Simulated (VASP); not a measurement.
# MgBe2S3 (P4/mmm) in VASP: notebook, part 2 of 2

VASP 6.6.1. The steps go on from the part before.

**4. Single point, PBE**

This run uses another cell than the first one, of 20.85 Å³/atom.

The input, INCAR:

```
PREC = Accurate
ENCUT = 750
EDIFF = 1E-6
ISMEAR = 0
SIGMA = 0.1
LREAL = False
LASPH = True
NELM = 120
ALGO = Normal
ISIF = 2
LWAVE = False
LCHARG = False
GGA = PE
NBANDS = 25
GGA_COMPAT = False
```

The input, KPOINTS:

```
regular mesh
0
Gamma
  4 4 4
```

The input, POSCAR:

```
MgBe2S3
1.0
    3.8637092479      0.0000000000      0.0000000000
    0.0000000000      3.8637092479      0.0000000000
    0.0000000000      0.0000000000      8.3812427180
Mg Be S
1 2 3
Direct
    0.0000000000      0.0000000000      0.0000000000
    0.5000000000      0.0000000000      0.5000000000
    0.0000000000      0.5000000000      0.5000000000
    0.5000000000      0.5000000000      0.8705305829
    0.5000000000      0.5000000000      0.1294694171
    0.5000000000      0.5000000000      0.5000000000
```

Potentials or basis: VASP PAW PBE potentials, release 64 (Mg_sv, Be, S).

Run with:

```
$ cat potpaw_PBE.64/Mg_sv/POTCAR potpaw_PBE.64/Be/POTCAR potpaw_PBE.64/S/POTCAR > POTCAR
$ mpirun -np 1 vasp_std > vasp.out
```

OUTCAR:

```text
PREC = Accurate
   ENCUT = 750
   EDIFF = 1E-6
   ISMEAR = 0
   LREAL = False
   LASPH = True
   NELM = 120
   ISIF = 2
   GGA = PE

 ion  position               nearest neighbor table
   1  0.000  0.000  0.000-
   2  0.500  0.000  0.500-   6 1.93   6 1.93
   3  0.000  0.500  0.500-   6 1.93   6 1.93
   4  0.500  0.500  0.871-   5 2.17
   5  0.500  0.500  0.129-   4 2.17
   6  0.500  0.500  0.500-   2 1.93   3 1.93   2 1.93   3 1.93

  LATTYP: Found a simple tetragonal cell.
 ALAT       =     3.8637092479
 C/A-ratio  =     2.1692219006

  Lattice vectors:

 A1 = (   3.8637092479,   0.0000000000,   0.0000000000)
 A2 = (   0.0000000000,   3.8637092479,   0.0000000000)
 A3 = (   0.0000000000,   0.0000000000,   8.3812427180)

Analysis of symmetry for initial positions (statically):
=====================================================================
 Subroutine PRICEL returns:
 Original cell was already a primitive cell.

 Routine SETGRP: Setting up the symmetry group for a
 simple tetragonal supercell.

[... 169 lines left out ...]

 val. band max:        3.6606314591   @ k =   0.5000   0.0000   0.5000
 cond. band min:       3.9817837768   @ k =   0.5000   0.0000   0.2500
 fundamental gap:      0.3211523177
 Fermi energy:         3.6667739343

 k-point     1 :       0.0000    0.0000    0.0000
  band No.  band energies     occupation
      1     -73.6663      2.00000
      2     -40.4327      2.00000
      3     -40.4246      2.00000
      4     -40.4246      2.00000
      5     -12.5445      2.00000
      6     -11.4198      2.00000
[... 493 lines left out ...]
     24       9.9806      0.00000
     25       9.9810      0.00000

------------------------ aborting loop because EDIFF is reached ----------------------------------------

  FORCE on cell =-STRESS in cart. coord.  units (eV):
  Direction    XX          YY          ZZ          XY          YZ          ZX
  --------------------------------------------------------------------------------------
  -------------------------------------------------------------------------------------
  Total       -0.0842902     -0.0842902     -0.1315081      0.0000000     -0.0000000     -0.0000000
  in kB       -1.0793701     -1.0793701     -1.6840143      0.0000000     -0.0000000     -0.0000000
  external PRESSURE =      -1.2809182 kB  Pullay stress =       0.0000000 kB

 VOLUME and BASIS-vectors are now :
 -----------------------------------------------------------------------------
  energy-cutoff  :      750.00
  volume of cell :      125.12
      direct lattice vectors                 reciprocal lattice vectors
     3.863709248  0.000000000  0.000000000     0.258818647  0.000000000  0.000000000
     0.000000000  3.863709248  0.000000000     0.000000000  0.258818647  0.000000000
     0.000000000  0.000000000  8.381242718     0.000000000  0.000000000  0.119314048

 POSITION                                       TOTAL-FORCE (eV/Angst)
 -----------------------------------------------------------------------------------
      0.00000      0.00000      0.00000         0.000000      0.000000      0.000000
      1.93185      0.00000      4.19062         0.000000      0.000000      0.000000
      0.00000      1.93185      4.19062         0.000000      0.000000      0.000000
      1.93185      1.93185      7.29613         0.000000     -0.000000      0.076326
      1.93185      1.93185      1.08511         0.000000      0.000000     -0.076326
      1.93185      1.93185      4.19062         0.000000      0.000000      0.000000
 -----------------------------------------------------------------------------------
    total drift:                               -0.000000      0.000000      0.000000

  FREE ENERGIE OF THE ION-ELECTRON SYSTEM (eV)
  ---------------------------------------------------
  free  energy   TOTEN  =       -20.1408126876 eV

  energy  without entropy=      -20.1343579858  energy(sigma->0) =      -20.13758534
```

stdout:

```text
POSCAR found type information on POSCAR MgBeS
 POSCAR found :  3 types and       6 ions
 scaLAPACK will be used
 LDA part: xc-table for (Slater+PW92), standard interpolation
 POSCAR, INCAR and KPOINTS ok, starting setup
 FFT: planning ... GRIDC
 FFT: planning ... GRID_SOFT
 FFT: planning ... GRID
 WAVECAR not read
 entering main loop
```

Wall time 2.5 min (1 thread of AMD EPYC, shared host); peak memory 0.31 GiB.

Results:

* Free energy: -20.1408 eV
* Pressure: -0.1 GPa
* Largest force: 0.076 eV/Å
* Band gap on the k mesh: zero (bands 16 and 17 overlap by 1.19 eV)

Forces on the atoms (eV/Å):
```
Mg   0.000  0.000  0.000
Be   0.000  0.000  0.000
Be   0.000  0.000  0.000
S    0.000  0.000  0.076
S    0.000  0.000 -0.076
S    0.000  0.000  0.000
```

Caveat: the k points lie up to 0.41 Å⁻¹ apart, too coarse for converged energies and pressures of a metal.

**5. Relaxation of cell and atoms, PBE**

This run uses another cell than the first one, of 20.85 Å³/atom.

The input, INCAR:

```
  PREC = Accurate
  ENCUT = 600
  EDIFF = 1E-6
  ISMEAR = 0
  SIGMA = 0.1
  LREAL = False
  LASPH = True
  NELM = 80
  ALGO = Normal
  ISIF = 3
  LWAVE = False
  LCHARG = False
  GGA = PE
  IBRION = 2
  NSW = 100
  EDIFFG = -0.01
```

The input, KPOINTS:

```
regular mesh
0
Gamma
  10 10 6
```

POSCAR is that of step 4.

Potentials or basis: VASP PAW PBE potentials, release 64 (Mg, Be, S).

Run with:

```
$ cat potpaw_PBE.64/Mg/POTCAR potpaw_PBE.64/Be/POTCAR potpaw_PBE.64/S/POTCAR > POTCAR
$ mpirun -np 1 vasp_std > vasp.out
```

OUTCAR:

```text
PREC = Accurate
   ENCUT = 600
   EDIFF = 1E-6
   ISMEAR = 0
   LREAL = False
   LASPH = True
   NELM = 80
   ISIF = 3
   GGA = PE
   IBRION = 2
   NSW = 100
   EDIFFG = -0.01

 ion  position               nearest neighbor table
   1  0.000  0.000  0.000-   4 2.94   5 2.94   4 2.94   5 2.94   4 2.94   5 2.94   4 2.94   5 2.94

   2  0.500  0.000  0.500-   6 1.93   6 1.93
   3  0.000  0.500  0.500-   6 1.93   6 1.93
   4  0.500  0.500  0.871-   5 2.17   1 2.94   1 2.94   1 2.94   1 2.94
   5  0.500  0.500  0.129-   4 2.17   1 2.94   1 2.94   1 2.94   1 2.94
   6  0.500  0.500  0.500-   2 1.93   3 1.93   2 1.93   3 1.93

  LATTYP: Found a simple tetragonal cell.
 ALAT       =     3.8637092479
 C/A-ratio  =     2.1692219006

  Lattice vectors:

 A1 = (   3.8637092479,   0.0000000000,   0.0000000000)
 A2 = (   0.0000000000,   3.8637092479,   0.0000000000)
 A3 = (   0.0000000000,   0.0000000000,   8.3812427180)

Analysis of symmetry for initial positions (statically):
=====================================================================
 Subroutine PRICEL returns:
 Original cell was already a primitive cell.

 Routine SETGRP: Setting up the symmetry group for a
 simple tetragonal supercell.

 Subroutine GETGRP returns: Found 16 space group operations
 (whereof 16 operations were pure point group operations)
 out of a pool of 16 trial point group operations.

The static configuration has the point symmetry D_4h.

Analysis of symmetry for dynamics (positions and initial velocities):
=====================================================================
 Subroutine PRICEL returns:
 Original cell was already a primitive cell.

 Routine SETGRP: Setting up the symmetry group for a
 simple tetragonal supercell.

 Subroutine GETGRP returns: Found 16 space group operations
 (whereof 16 operations were pure point group operations)
 out of a pool of 16 trial point group operations.

[... 136 lines left out ...]
   IVDW    =     0    specifies the selected vdW correction
   LEPSILON=     F    determine dielectric tensor
   LRPA    =     F    only Hartree local field effects (RPA)
 conjugate gradient relaxation of ions
 non-spin polarized calculation
 Gauss-broadening in eV      SIGMA  =   0.10
  energy-cutoff  :      600.00
  volume of cell :      125.12
 maximum number of plane-waves:      4204
 NGX is ok and might be reduce to    32
   NGX = 15   NGY = 15   NGZ = 33

--------------------------------------- Ionic step        1  -------------------------------------------

 number of electron      23.9999999 magnetization

 Free energy of the ion-electron system (eV)
  ---------------------------------------------------
  ext. energy  EPLUGINS =         0.00000000
  ---------------------------------------------------
  free energy    TOTEN  =       -19.96004782 eV

  energy without entropy =      -19.94383048  energy(sigma->0) =      -19.95193915

------------------------ aborting loop because EDIFF is reached ----------------------------------------

  FORCE on cell =-STRESS in cart. coord.  units (eV):
  Direction    XX          YY          ZZ          XY          YZ          ZX
  --------------------------------------------------------------------------------------
  -------------------------------------------------------------------------------------
  Total       -0.2896816     -0.2896816      0.0477521      0.0000000      0.0000000     -0.0000000
  in kB       -3.7094906     -3.7094906      0.6114843      0.0000000      0.0000000     -0.0000000
  external PRESSURE =      -2.2691656 kB  Pullay stress =       0.0000000 kB
[... 267 lines left out ...]
--------------------------------------- Ionic step        8  -------------------------------------------

 number of electron      23.9999999 magnetization

 Free energy of the ion-electron system (eV)
  ---------------------------------------------------
  ext. energy  EPLUGINS =         0.00000000
  ---------------------------------------------------
  free energy    TOTEN  =       -19.96228311 eV

  energy without entropy =      -19.94587429  energy(sigma->0) =      -19.95407870

 E-fermi :   3.9051     XC(G=0):  -8.4337

 val. band max:        3.9042043277   @ k =   0.4000   0.1000   0.3333
 cond. band min:       3.9139981147   @ k =   0.3000   0.0000   0.1667
 fundamental gap:      0.0097937870
 Fermi energy:         3.9051096406

 k-point     1 :       0.0000    0.0000    0.0000
  band No.  band energies     occupation
      1     -12.5354      2.00000
      2     -11.4799      2.00000
      3      -7.8753      2.00000
      4      -3.8826      2.00000
      5      -3.8826      2.00000
      6      -2.1018      2.00000
[... 433 lines left out ...]
      3      -7.7557      2.00000
      4      -4.2508      2.00000
      5      -3.7702      2.00000
      6      -2.3445      2.00000
[... 8 lines left out ...]
     15       5.6606      0.00000
     16       5.8697      0.00000

 [... further k-points ...]

------------------------ aborting loop because EDIFF is reached ----------------------------------------

  FORCE on cell =-STRESS in cart. coord.  units (eV):
  Direction    XX          YY          ZZ          XY          YZ          ZX
  --------------------------------------------------------------------------------------
  -------------------------------------------------------------------------------------
  Total       -0.0034982     -0.0034982     -0.0104076      0.0000000      0.0000000     -0.0000000
  in kB       -0.0446099     -0.0446099     -0.1327224      0.0000000      0.0000000     -0.0000000
  external PRESSURE =      -0.0739808 kB  Pullay stress =       0.0000000 kB
[... 21 lines left out ...]
  FREE ENERGIE OF THE ION-ELECTRON SYSTEM (eV)
  ---------------------------------------------------
  free  energy   TOTEN  =       -19.9622831146 eV

  energy  without entropy=      -19.9458742857  energy(sigma->0) =      -19.95407870

 reached required accuracy - stopping structural energy minimisation
```

OSZICAR:

```text
N       E                     dE             d eps       ncg     rms          rms(c)
DAV:   1     0.127308500929E+03    0.12731E+03   -0.10641E+04  2688   0.138E+03
DAV:   2    -0.778742064664E+01   -0.13510E+03   -0.13298E+03  3784   0.210E+02
DAV:   3    -0.206505399619E+02   -0.12863E+02   -0.12729E+02  3592   0.757E+01
[... 56 lines left out ...]
DAV:   2    -0.199633468734E+02    0.29995E-02   -0.11741E-02  2920   0.739E-01    0.177E-01
DAV:   3    -0.199623829100E+02    0.96396E-03   -0.26314E-03  3240   0.266E-01    0.640E-02
DAV:   4    -0.199623112526E+02    0.71657E-04   -0.10729E-04  3624   0.663E-02    0.484E-02
DAV:   5    -0.199622839822E+02    0.27270E-04   -0.52902E-05  3464   0.412E-02    0.242E-02
DAV:   6    -0.199622831146E+02    0.86755E-06   -0.38180E-06  3456   0.126E-02
   8 F= -.19962283E+02 E0= -.19954079E+02  d E =-.717442E-03
```

CONTCAR:

```text
MgBe2S3
   1.00000000000000
     3.8505585346855442   -0.0000000000000000   -0.0000000000000000
     0.0000000000000000    3.8505585346855442   -0.0000000000000000
     0.0000000000000000   -0.0000000000000000    8.4736624015145399
  Mg              Be              S
     1     2     3
Direct
     0.0000000000000000    0.0000000000000000    0.0000000000000000
     0.5000000000000000    0.0000000000000000    0.5000000000000000
     0.0000000000000000    0.5000000000000000    0.5000000000000000
     0.5000000000000000    0.5000000000000000    0.8721069470723778
     0.5000000000000000    0.5000000000000000    0.1278930529276221
     0.5000000000000000    0.5000000000000000    0.5000000000000000

  0.00000000E+00  0.00000000E+00  0.00000000E+00
  0.00000000E+00  0.00000000E+00  0.00000000E+00
  0.00000000E+00  0.00000000E+00  0.00000000E+00
  0.00000000E+00  0.00000000E+00  0.00000000E+00
  0.00000000E+00  0.00000000E+00  0.00000000E+00
  0.00000000E+00  0.00000000E+00  0.00000000E+00
```

Run time: 17 min. Hardware: 1 thread of Intel Xeon 8259CL, shared host; peak memory 0.43 GiB.

What came out:

```
Free energy                           : -19.9623 eV
Relaxed volume                        : 20.94 Å³/atom
Relaxed cell                          : a = 3.851 Å, b = 3.851 Å, c = 8.474 Å, α = 90.00°, β = 90.00°, γ = 90.00°
Space group after relaxing (to 0.1 Å) : P4/mmm (No. 123)
Energy gained by relaxing             : 0.4 meV/atom
Ionic steps                           : 8
Pressure after relaxing               : 0.0 GPa
Largest force after relaxing          : 0.009 eV/Å
Band gap on the k mesh                : zero (bands 12 and 13 overlap by 1.18 eV)
```

Forces on the atoms (eV/Å):
```
Mg   0.000  0.000  0.000
Be   0.000  0.000  0.000
Be   0.000  0.000  0.000
S    0.000  0.000  0.009
S    0.000  0.000 -0.009
S    0.000  0.000  0.000
```

Step by step:
| step | energy change (eV) | largest force (eV/Å) | pressure (GPa) | volume (Å³) |
| --- | --- | --- | --- | --- |
| 1 | 0.0000 | 0.0712 | -0.23 | 125.12 |
| 2 | -0.0011 | 0.0045 | 0.03 | 124.58 |
| 3 | -0.0011 | 0.0270 | 0.12 | 124.42 |
| 4 | -0.0011 | 0.0214 | 0.10 | 124.46 |
| 5 | -0.0015 | 0.0284 | 0.10 | 124.55 |
| 6 | -0.0015 | 0.0509 | 0.10 | 124.58 |
| 7 | -0.0018 | 0.0396 | 0.07 | 124.88 |
| 8 | -0.0022 | 0.0095 | -0.01 | 125.64 |

Final structure:
```yaml
crystal:
  lattice:
    - [3.85056, 0.00000, 0.00000]
    - [0.00000, 3.85056, 0.00000]
    - [0.00000, 0.00000, 8.47366]
  atoms:
    - { symbol: Mg, position: [0.00000, 0.00000, 0.00000] }
    - { symbol: Be, position: [0.50000, 0.00000, 0.50000] }
    - { symbol: Be, position: [0.00000, 0.50000, 0.50000] }
    - { symbol: S, position: [0.50000, 0.50000, 0.87211] }
    - { symbol: S, position: [0.50000, 0.50000, 0.12789] }
    - { symbol: S, position: [0.50000, 0.50000, 0.50000] }
```

Levels at points of the mesh, in eV from the Fermi level:
```
           k point  band 9  band 10  band 11  band 12  band 13  band 14  band 15  band 16
(0.00, 0.00, 0.00)   -3.78    -1.45    -1.13    -1.13    -0.46     0.79     1.97     2.19
(0.50, 0.00, 0.00)   -3.47    -3.31    -0.86     0.39     0.56     1.07     1.64     2.21
(0.50, 0.50, 0.00)   -4.71    -3.28    -2.68    -2.68    -0.38     1.04     1.04     2.42
(0.00, 0.00, 0.50)   -3.79    -1.43    -1.09    -1.09    -0.76     0.80     0.91     3.24
(0.50, 0.00, 0.50)   -3.49    -3.06    -0.82    -0.24     0.39     1.07     1.36     1.78
(0.50, 0.50, 0.50)   -3.35    -3.27    -2.49    -2.49    -0.49     0.57     0.57     1.44
```

**6. The runs side by side**

| task | potentials or basis | cell | k mesh | cutoff (eV) | mended | gap on the mesh (eV) | pressure (GPa) | largest force (eV/Å) |
| --- | --- | --- | --- | --- | --- | --- | --- | --- |
| single point | VASP PAW PBE potentials, release 64 (Mg_sv, Be, S) | a = 3.852, b = 3.852, c = 8.482 Å, 6 atoms | 10 × 10 × 6 | 600 | - | none | -0.1 | 0.09 |
| single point | VASP PAW PBE potentials, release 64 (Mg_sv, Be, S) | a = 3.852, b = 3.852, c = 8.482 Å, 6 atoms | 10 × 10 × 6 | 750 | yes | none | -0.2 | 0.09 |
| single point | VASP PAW PBE potentials, release 64 (Mg_sv, Be, S) | a = 3.864, b = 3.864, c = 8.381 Å, 6 atoms | 4 × 4 × 4 | 750 | yes | none | -0.1 | 0.08 |
| relaxation of cell and atoms | VASP PAW PBE potentials, release 64 (Mg, Be, S) | relaxed from a = 3.864, b = 3.864, c = 8.381 Å, 6 atoms | 10 × 10 × 6 | 600 | - | none | 0.0 | 0.01 |

Alike in all rows: level PBE; no spin polarisation; smearing gaussian 0.1 eV.

Caveats: some runs use coarse meshes; the cutoff is under 1.25 times the usual one of these potentials, so pressure, stress and relaxed cells hold a basis-set (Pulay) error (at least some runs).

Absolute energies hang on the potentials; compare differences alone.

The «fundamental gap» in VASP's log is the distance between the sampled levels on either side of the Fermi energy, which even a metal has on a finite mesh.

Follow-up:

A setting needs another look in one of the VASP runs behind these results (MgBe2S3, PBE, 10×10×6 mesh, Mg_sv; its input isn't in this part, but step 6 uses its results). ENCUT = 600 eV leaves little margin over the default cutoff (ENMAX) of the Mg_sv potential. An incomplete basis shows most in the stress, where it acts as a false pressure (Pulay stress), and so also in a relaxed cell. The usual choice for stresses is about 1.3 times the largest ENMAX.

So the calculation was run again with this line in the INCAR, and nothing else changed:

```
ENCUT = 650
```

|  | first run | second run |
| --- | --- | --- |
| pressure (GPa) | -0.13 | -0.17 |
| largest force on an atom, counting any that are held fixed (eV/Å) | 0.086 | 0.086 |

Here the changes are small in absolute terms, which could only be known by checking.

Both runs used VASP 6.6.1, the later one in a build with local bug fixes that don't change this comparison. The second took 212 s on one core of an Intel Xeon 6975P-C, on a shared host.
